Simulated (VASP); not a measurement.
Runs of VASP 6.6.1 on ZnSe. The cell holds a slab with vacuum, 14 atoms: a = 5.668 Å, b = 4.008 Å, c = 34.023 Å, α = 90.00°, β = 90.00°, γ = 90.00°. 

```csv
cell,vacuum (Å),gap on the mesh (eV),largest force (eV/Å)
"Pmm2, 55.2 Å³/atom",22,1.03,1.56
"Pmm2, 35.73 Å³/atom",10,1.03,1.56
"Pmm2, 27.62 Å³/atom",5,(a),1.58
"Pmm2, 45.46 Å³/atom",-,1.03,1.56
```

Alike in all rows: task work function; level PBEsol; potentials or basis VASP PAW PBE potentials, release 64 (Zn, Se); no spin polarisation; k mesh 4 × 6 × 1; cutoff (eV) 520; smearing gaussian 0.05 eV.

Q: Estimate the missing entries.

A: (a) 0.90.

Caveats: the PAW data sets were made with another functional, which shifts forces and pressure a little.

A k mesh can miss the band edges, and the runs leave out spin-orbit coupling on Se.

Time and hardware: 4 timed runs behind this needed 2.6 to 8 min of wall time each, on 8 MPI ranks of AMD EPYC 7R43 (Zen 3). Launch command: `mpirun -np 8 vasp_std > vasp.out`. The hosts were shared, so the times are rough.

Refining the calculation:

There is a warning in the output of one of the VASP runs behind these results (ZnSe, PBEsol, 4×6×1 mesh):

```
The minimum charge density times volume of the cell along the axis
of the dipole correction is larger 1E-1, which could mean that your
workfunction is not accurate as there is no field free region in
your cell. Please consider either increasing the size of your cell
along the dipole correction (vacuum dimension) or perhaps
increasing the precision of your calculation.
```

The vacuum is too thin. The density hasn't died away where the dipole correction puts its step in the potential, so the correction isn't reliable.

The run was repeated with 8 Å more vacuum around the slab, and nothing else changed.

The warning no longer appears.

|  | first run | second run |
| --- | --- | --- |
| gap on the k mesh (eV) | 0.90 | 1.03 |
| energy per atom, σ → 0 (eV) | -3.2244 | -3.2267 |
| largest force on an atom (eV/Å) | 1.583 | 1.558 |

With the change the gap rises by 0.13 eV and the energy per atom falls by 0.0023 eV. As far as this setting goes, the second run's values are the better ones. The other settings are as before, and weren't tested. A separate warning, that VASP found no points to average the vacuum level over, does appear in the second run's output, so the level should be checked against the potential. The second run is a new one, and none of those above.

Both runs used VASP 6.6.1, the later one in a build with local bug fixes that don't change this comparison. The second took 12 min on one core of an Intel Xeon 6975P-C, on a shared host.
